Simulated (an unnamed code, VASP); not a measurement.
# Cross-check of Te2Mo between VASP and the unnamed code

One calculation is typed for both programs; each brings its own data sets. How far apart do they land? The cell is taken from a series of runs on this material, whose earlier steps may have relaxed, scaled, displaced or heated it; both programs get it as it stands.

Main program and level: unnamed code; plane waves, with VASP 6.6.1 beside it; PBEsol.

## 1. The starting structure

The cell holds 6 atoms: 2 Mo and 4 Te. Its edges and angles: a = 3.439 Å, b = 3.439 Å, c = 43.800 Å, α = 90.0°, β = 90.0°, γ = 120.0°. Vacuum lies along c.

## 2. VASP: G0W0 gap, PBEsol

Quasiparticle shifts depend on high empty states and on the cores, so they are the hardest test of two PAW sets.

Lines of VASP's logs that name or quote its potential files are left out.

The run reads the wave functions of an earlier VASP run, which isn't shown here.

Input file INCAR:

```
SYSTEM = Te2Mo
PREC = Accurate
ENCUT = 370
ISMEAR = 0
SIGMA = 0.01
LREAL = .FALSE.
GGA = PS
NBANDS = 272
LASPH = .TRUE.
ALGO = EVGW0
NELMGW = 1
ENCUTGW = 38
NOMEGA = 64
PRECFOCK = Fast
NBANDSGW = 48
LWAVE = .FALSE.
LCHARG = .FALSE.
```

Input file POSCAR:

```
Te2Mo
1.0
    3.4387698212      0.0000000000      0.0000000000
   -1.7193849106      2.9780620229      0.0000000000
    0.0000000000      0.0000000000     43.8000000000
Mo Te
2 4
Direct
    0.3333333333      0.6666666667      0.4238334462
    0.6666666667      0.3333333333      0.5761665538
    0.6666666667      0.3333333333      0.4653560059
    0.6666666667      0.3333333333      0.3824001195
    0.3333333333      0.6666666667      0.6175998805
    0.3333333333      0.6666666667      0.5346439941
```

Input file KPOINTS:

```
Automatic mesh
0
Gamma
9 9 1
0 0 0
```

Potentials, in the order of the species: Mo_sv_GW and Te_GW (PBE family, release 64).

Launch:

```console
$ mpirun -np 16 vasp_std
```

Numbers of over 12 decimals in the logs are rounded to 6 here.

The program printed:

```text
[banner, memory and clock lines left out]
running   16 mpi-ranks, on    1 nodes
 distrk:  each k-point on   16 cores,    1 groups
 distr:  one band on    1 cores,   16 groups

 POSCAR found type information on POSCAR MoTe
 POSCAR found :  2 types and       6 ions
|                                                                             |
|           W    W    AA    RRRRR   N    N  II  N    N   GGGG   !!!           |
|           W    W   A  A   R    R  NN   N  II  NN   N  G    G  !!!           |
|           W    W  A    A  R    R  N N  N  II  N N  N  G       !!!           |
|           W WW W  AAAAAA  RRRRR   N  N N  II  N  N N  G  GGG   !            |
|           WW  WW  A    A  R   R   N   NN  II  N   NN  G    G                |
|           W    W  A    A  R    R  N    N  II  N    N   GGGG   !!!           |
|                                                                             |
|     For optimal performance we recommend to set                             |
|       NCORE = 2 up to number-of-cores-per-socket                            |
|     NCORE specifies how many cores store one orbital (NPAR=cpu/NCORE).      |
|     This setting can greatly improve the performance of VASP for DFT.       |
|     The default, NCORE=1 might be grossly inefficient on modern             |
|     multi-core architectures or massively parallel machines. Do your [...]  |
|     Unfortunately you need to use the default for GW and RPA                |
|     calculations (for HF NCORE is supported but not extensively tested      |
|     yet).                                                                   |
|                                                                             |

|                                                                             |
|               ----> ADVICE to this user running VASP <----                  |
|                                                                             |
|     You enforced a specific xc type in the INCAR file but a different       |
|     [... a line on the potential file left out ...]
|     I HOPE YOU KNOW WHAT YOU ARE DOING!                                     |
|                                                                             |

|                                                                             |
|           W    W    AA    RRRRR   N    N  II  N    N   GGGG   !!!           |
|           W    W   A  A   R    R  NN   N  II  NN   N  G    G  !!!           |
|           W    W  A    A  R    R  N N  N  II  N N  N  G       !!!           |
|           W WW W  AAAAAA  RRRRR   N  N N  II  N  N N  G  GGG   !            |
|           WW  WW  A    A  R   R   N   NN  II  N   NN  G    G                |
|           W    W  A    A  R    R  N    N  II  N    N   GGGG   !!!           |
|                                                                             |
|     The default for ENCUTGWSOFT is different in this version of VASP.       |
|     please manually set ENCUTGWSOFT =38 in the INCAR file.                  |
|                                                                             |

 LDA part: xc-table for (Slater+PW92), standard interpolation
 found WAVECAR, reading the header
 POSCAR, INCAR and KPOINTS ok, starting setup
 FFT: planning ... GRIDC
 FFT: planning ... GRID_SOFT
 FFT: planning ... GRID
 reading WAVECAR
 the WAVECAR file was read successfully
 initial charge from wavefunction

 The Fermi energy was updated, please check that it is located mid-gap
 values below the HOMO (VB) or above the LUMO (CB) will cause erroneous energies
 E-fermi :   0.0310

 calculate exact exchange contribution
 the WAVEDER file was read successfully
|                                                                             |
|           W    W    AA    RRRRR   N    N  II  N    N   GGGG   !!!           |
|           W    W   A  A   R    R  NN   N  II  NN   N  G    G  !!!           |
|           W    W  A    A  R    R  N N  N  II  N N  N  G       !!!           |
|           W WW W  AAAAAA  RRRRR   N  N N  II  N  N N  G  GGG   !            |
|           WW  WW  A    A  R   R   N   NN  II  N   NN  G    G                |
|           W    W  A    A  R    R  N    N  II  N    N   GGGG   !!!           |
|                                                                             |
|     Automatic setting of frequency mesh for GW failed. Frequency mesh       |
|     properly not suitable for determining QP energies. Consider             |
|     increasing number of kpoints.                                           |
|                                                                             |

energies w=
    0.000    0.000    0.649    0.000    1.297    0.000    1.942    0.000
    2.583    0.000    3.219    0.000    3.849    0.000    4.472    0.000
    5.088    0.000    5.696    0.000    6.296    0.000    6.888    0.000
    7.472    0.000    8.049    0.000    8.618    0.000    9.180    0.000
    9.737    0.000   10.288    0.000   10.835    0.000   11.378    0.000
   11.918    0.000   12.457    0.000   12.995    0.000   13.533    0.000
   14.074    0.000   14.617    0.000   15.164    0.000   15.717    0.000
   16.277    0.000   16.846    0.000   17.425    0.000   18.016    0.000
   18.622    0.000   19.244    0.000   19.884    0.000   20.547    0.000
   21.233    0.000   21.948    0.000   22.694    0.000   23.476    0.000
   24.299    0.000   25.167    0.000   26.088    0.000   27.070    0.000
   28.119    0.000   29.248    0.000   30.468    0.000   31.792    0.000
   33.240    0.000   34.831    0.000   36.592    0.000   38.555    0.000
   40.760    0.000   43.258    0.000   46.116    0.000   49.419    0.000
   53.285    0.000   57.873    0.000   63.406    0.000   70.209    0.000
   78.774    0.000   89.878    0.000  104.831    0.000  126.021    0.000
 responsefunction array rank=     256
 LDA part: xc-table for (Slater+PW92), standard interpolation

 allocating   4 responsefunctions rank=   256
 shmem allocating  64 responsefunctions rank=   256
 response function shared by NCSHMEM nodes    1
 Doing            4  frequencies on each core in blocks of           64
NQ=   1    0.0000    0.0000    0.0000,
|.........|.........|.........|.........|.........|.........|.........|.........
 performed       1349000 updates of chi_q(r,r)
 total number of BLAS operations        637.49 Gflops
NQ=   2    0.1111    0.0000    0.0000,
|.........|.........|.........|.........|.........|.........|.........|.........
 performed       4030000 updates of chi_q(r,r)
 total number of BLAS operations       1862.72 Gflops
NQ=   3    0.2222   -0.0000    0.0000,
|.........|.........|.........|.........|.........|.........|.........|.........
 performed       6711000 updates of chi_q(r,r)
 total number of BLAS operations       3027.20 Gflops
NQ=   4    0.3333   -0.0000    0.0000,
|.........|.........|.........|.........|.........|.........|.........|.........
 performed       9392000 updates of chi_q(r,r)
 total number of BLAS operations       4357.10 Gflops
NQ=   5    0.4444   -0.0000    0.0000,
|.........|.........|.........|.........|.........|.........|.........|.........
 performed      12073000 updates of chi_q(r,r)
 total number of BLAS operations       5687.00 Gflops
NQ=   6    0.1111    0.1111    0.0000,
|.........|.........|.........|.........|.........|.........|.........|.........
 performed      14754000 updates of chi_q(r,r)
 total number of BLAS operations       6891.81 Gflops
NQ=   7    0.2222    0.1111    0.0000,
|.........|.........|.........|.........|.........|.........|.........|.........
 performed      17905000 updates of chi_q(r,r)
 total number of BLAS operations       8368.19 Gflops
NQ=   8    0.3333    0.1111    0.0000,
|.........|.........|.........|.........|.........|.........|.........|.........
 performed      21056000 updates of chi_q(r,r)
 total number of BLAS operations       9906.22 Gflops
NQ=   9    0.4444    0.1111    0.0000,
|.........|.........|.........|.........|.........|.........|.........|.........
 performed      23737000 updates of chi_q(r,r)
 total number of BLAS operations      11060.72 Gflops
NQ=  10    0.2222    0.2222    0.0000,
|.........|.........|.........|.........|.........|.........|.........|.........
 performed      26418000 updates of chi_q(r,r)
 total number of BLAS operations      12296.22 Gflops
NQ=  11    0.3333    0.2222    0.0000,
|.........|.........|.........|.........|.........|.........|.........|.........
 performed      29569000 updates of chi_q(r,r)
 total number of BLAS operations      13664.84 Gflops
NQ=  12    0.3333    0.3333    0.0000,
|.........|.........|.........|.........|.........|.........|.........|.........
 performed      31205000 updates of chi_q(r,r)
 total number of BLAS operations      14242.28 Gflops
 resolving degeneracies of screened two electron integrals

 calculate QP shifts <psi_nk| G(iteration)W_0 |psi_nk>: iteration 1
 entering main loop
```

Hardware: 16 MPI ranks of AMD EPYC 9R45 (Zen 5), shared host.

From OUTCAR (step 2):

```text
ion  position               nearest neighbor table
   1  0.333  0.667  0.424-   4 2.69   4 2.69   4 2.69   3 2.69   3 2.69   3 2.69
   2  0.667  0.333  0.576-   5 2.69   5 2.69   5 2.69   6 2.69   6 2.69   6 2.69
   3  0.667  0.333  0.465-   1 2.69   1 2.69   1 2.69   6 3.63   6 3.63   6 3.63   4 3.63
   4  0.667  0.333  0.382-   1 2.69   1 2.69   1 2.69   3 3.63
   5  0.333  0.667  0.618-   2 2.69   2 2.69   2 2.69   6 3.63
   6  0.333  0.667  0.535-   2 2.69   2 2.69   2 2.69   3 3.63   3 3.63   3 3.63   5 3.63

  LATTYP: Found a hexagonal cell.
 ALAT       =     3.4387698212
 C/A-ratio  =    12.7371130600

 Subroutine GETGRP returns: Found 12 space group operations
 (whereof 12 operations were pure point group operations)

The static configuration has the point symmetry D_3d.

 Found     12 irreducible k-points:

   k-points           NKPTS =     12   k-points in BZ     NKDIM =     81   number of bands    NBANDS=    272

   dimension x,y,z NGX =    24 NGY =   24 NGZ =  280
   dimension x,y,z NGXF=    48 NGYF=   48 NGZF=  560

   ENCUT  =  370.0 eV  27.19 Ry    5.21 a.u.   5.39  5.39 68.70*2*pi/ulx,y,z

   NELECT =      52.0000    total number of electrons

  energy-cutoff  :      370.00
  volume of cell :      448.55
      direct lattice vectors                 reciprocal lattice vectors
     3.438769821  0.000000000  0.000000000     0.290801668  0.167894421  0.000000000
    -1.719384911  2.978062023  0.000000000     0.000000000  0.335788843  0.000000000
     0.000000000  0.000000000 43.800000000     0.000000000  0.000000000  0.022831050

 k-points in reciprocal lattice and weights: Automatic mesh
   0.00000000  0.00000000  0.00000000       0.012
   0.11111111  0.00000000  0.00000000       0.074
   0.22222222 -0.00000000  0.00000000       0.074
   0.33333333 -0.00000000  0.00000000       0.074
   0.44444444 -0.00000000  0.00000000       0.074
   0.11111111  0.11111111  0.00000000       0.074
   0.22222222  0.11111111  0.00000000       0.148
   0.33333333  0.11111111  0.00000000       0.148
   0.44444444  0.11111111  0.00000000       0.074
   0.22222222  0.22222222  0.00000000       0.074
   0.33333333  0.22222222  0.00000000       0.148
   0.33333333  0.33333333  0.00000000       0.025

 E-fermi :   0.0310

 QP shifts <psi_nk| G(iteration)W_0 |psi_nk>: iteration 1
 for sc-GW calculations column KS-energies equals QP-energies in previous step
 and V_xc(KS)=  KS-energies - (<T + V_ion + V_H > + <T+V_H+V_ion>^1  + <V_x>^1)
 k-point   1 :       0.0000    0.0000    0.0000
  band No.  KS-energies  QP-energies   sigma(KS)   V_xc(KS)     V^pw_x(r,r')   Z            occupation Imag(sigma)
    ...
     23      -1.4247      -0.8285     -15.1508     -15.9429     -16.6893       0.7527       2.0000       0.1611
     24      -1.3923      -0.7826     -15.2332     -16.0435     -16.7447       0.7525       2.0000       0.1587
     25      -1.3923      -0.7826     -15.2332     -16.0435     -16.7447       0.7525       2.0000       0.1587
     26      -0.3328       0.1665     -13.5815     -14.2335     -14.5651       0.7658       2.0000       0.1052
     27       2.6480       3.7323     -11.4798     -12.8749      -8.5677       0.7772       0.0000      -0.2333
     28       2.6480       3.7323     -11.4798     -12.8749      -8.5677       0.7772       0.0000      -0.2333
     29       2.8298       3.9291     -11.3125     -12.7288      -8.3348       0.7761       0.0000      -0.2498
     30       2.8298       3.9291     -11.3125     -12.7288      -8.3348       0.7761       0.0000      -0.2498
    ...

 k-point   2 :       0.1111    0.0000    0.0000
  band No.  KS-energies  QP-energies   sigma(KS)   V_xc(KS)     V^pw_x(r,r')   Z            occupation Imag(sigma)
    ...
     23      -1.5727      -1.1008     -14.3595     -14.9887     -15.8950       0.7499       2.0000       0.1758
     24      -1.3726      -1.0302     -13.3897     -13.8410     -14.8867       0.7587       2.0000       0.1642
     25      -1.3483      -0.9781     -13.5733     -14.0618     -15.0506       0.7580       2.0000       0.1621
     26      -0.4575      -0.0232     -13.0555     -13.6186     -14.1585       0.7713       2.0000       0.1126
     27       2.0365       3.1535     -12.1165     -13.5618      -9.2189       0.7729       0.0000      -0.2099
     28       2.1102       3.2193     -11.6635     -13.0992      -8.7619       0.7725       0.0000      -0.2267
     29       2.1454       3.2386     -11.7642     -13.1827      -8.8301       0.7707       0.0000      -0.2384
     30       2.2507       3.3616     -11.8597     -13.2941      -8.8488       0.7745       0.0000      -0.2347
    ...

 k-point   3 :       0.2222   -0.0000    0.0000
  band No.  KS-energies  QP-energies   sigma(KS)   V_xc(KS)     V^pw_x(r,r')   Z            occupation Imag(sigma)
    ...
     23      -1.6163      -1.1474     -14.2937     -14.9202     -16.1099       0.7484       2.0000       0.2012
     24      -1.6084      -1.4221     -12.2644     -12.5088     -13.9056       0.7626       2.0000       0.1823
     25      -1.5336      -1.1236     -13.9785     -14.5272     -15.5061       0.7472       2.0000       0.1821
     26      -1.2337      -0.8455     -13.1271     -13.6359     -14.5154       0.7629       2.0000       0.1519
     27       0.9780       2.0453     -12.4953     -13.8945      -9.7383       0.7628       0.0000      -0.1871
     28       1.2139       2.3061     -12.6583     -14.0929      -9.8202       0.7613       0.0000      -0.2027
     29       1.6338       2.8634     -13.1101     -14.7139     -10.1974       0.7666       0.0000      -0.1973
     30       1.7190       2.7872     -12.3073     -13.6993      -9.5538       0.7674       0.0000      -0.2110
    ...

 k-point   4 :       0.3333   -0.0000    0.0000
  band No.  KS-energies  QP-energies   sigma(KS)   V_xc(KS)     V^pw_x(r,r')   Z            occupation Imag(sigma)
    ...
     23      -1.8060      -1.4469     -13.6552     -14.1348     -15.2791       0.7487       2.0000       0.2026
     24      -1.6345      -1.2356     -13.7830     -14.3136     -15.3304       0.7519       2.0000       0.1827
     25      -1.2004      -0.8237     -13.1894     -13.6834     -14.7360       0.7624       2.0000       0.1621
     26      -1.0612      -0.6325     -13.5595     -14.1232     -15.0050       0.7604       2.0000       0.1519
     27       0.7593       1.8991     -13.7024     -15.2201     -10.8331       0.7510       0.0000      -0.1900
     28       1.0832       2.2242     -13.5924     -15.1099     -10.5894       0.7519       0.0000      -0.2124
     29       1.1738       2.3440     -13.7447     -15.2968     -11.0277       0.7539       0.0000      -0.1939
     30       1.3988       2.5698     -13.5201     -15.0692     -10.7524       0.7559       0.0000      -0.2073
    ...

[... 4 further parts left out ...]
```

This run has no spin polarisation, so a moment on Mo, if there is one, isn't seen.

## A fault in the set-up: too few frequencies

The log of VASP's run of step 2 holds a warning that should have been acted on:

```text
 -----------------------------------------------------------------------------
|                                                                             |
|           W    W    AA    RRRRR   N    N  II  N    N   GGGG   !!!           |
|           W    W   A  A   R    R  NN   N  II  NN   N  G    G  !!!           |
|           W    W  A    A  R    R  N N  N  II  N N  N  G       !!!           |
|           W WW W  AAAAAA  RRRRR   N  N N  II  N  N N  G  GGG   !            |
|           WW  WW  A    A  R   R   N   NN  II  N   NN  G    G                |
|           W    W  A    A  R    R  N    N  II  N    N   GGGG   !!!           |
|                                                                             |
|     Automatic setting of frequency mesh for GW failed. Frequency mesh       |
|     properly not suitable for determining QP energies. Consider             |
|     increasing number of kpoints.                                           |
|                                                                             |
 -----------------------------------------------------------------------------
```

The input set NOMEGA = 64 and nothing else about the grid, which reaches 126 eV with a spacing of 0.55 eV near 10 eV. Its first step, 0.65 eV, is too large beside a starting gap of 0.73 eV. The warning suggests more k points, but the grid itself can be refined on the same mesh. Unless CSHIFT is set, fewer frequencies also mean a wider broadening of the response, and a wide broadening shifts the quasiparticle levels.

The cure is more frequencies, with the end of the grid's dense part (OMEGAMAX) set by hand. CSHIFT is fixed as well, or the broadening would change with every grid. After a fresh ground state and empty bands, the GW step runs with these changes:

```diff
-NOMEGA = 64
+NOMEGA = 384
+MAXMEM = 1400
+OMEGAMAX = 30
+CSHIFT = 0.2
```

MAXMEM only caps each rank's memory. One finer run alone wouldn't show convergence, so it is part of a series:

| run | NOMEGA | OMEGAMAX (eV) | CSHIFT (eV) | spacing near 10 eV (eV) | grid warning | gap (eV) |
| --- | --- | --- | --- | --- | --- | --- |
| first run | 64 | default | default | 0.55 | yes | 1.294 |
| the same again | 64 | default | default | 0.55 | yes | 1.294 |
| test | 192 | 30 | 0.4 | 0.28 | no | 1.174 |
| test | 192 | 30 | 0.2 | 0.28 | no | 1.145 |
| rerun | 384 | 30 | 0.2 | 0.14 | no | 1.150 |

Doubling the grid from 192 to 384 points moves the gap by 5 meV, and the warning is gone. Halving the broadening from 0.4 to 0.2 eV moves it by 29 meV. That leaves about 0.03 eV of doubt from the frequency integration. The first run was on 16 MPI ranks of AMD EPYC 9R45 (Zen 5), shared host. The new runs used another build of VASP 6.6.1, on 16 MPI ranks of AMD EPYC (Zen 3) in a virtual machine, shared host.

The quasiparticle gap on this mesh is 1.15 eV, not 1.29 eV: the first grid put it 0.14 eV (13 %) too high. The smallest direct gap goes from 1.75 to 1.61 eV. Anything else that rests on VASP's first quasiparticle levels still carries the first grid's error. The reruns keep the bands, response cutoff and k mesh of the first, so they say nothing about convergence in those.

(Continued in part 2 of 2.)

[Lines on the potential files, build, host, timing and source positions are cut from VASP's logs without a mark.]

[Logs are printed without paths, hosts, clocks, repeated set-up lines and the standing remarks that a program may print on its own settings, such as how far it seeks lower states.]

[Hosts, paths, dates, database ids (printed as entryN), source tags and the programs' standing remarks are cut or masked in the printed files.]

[VASP runs that did not converge can be left out without a line of their own.]
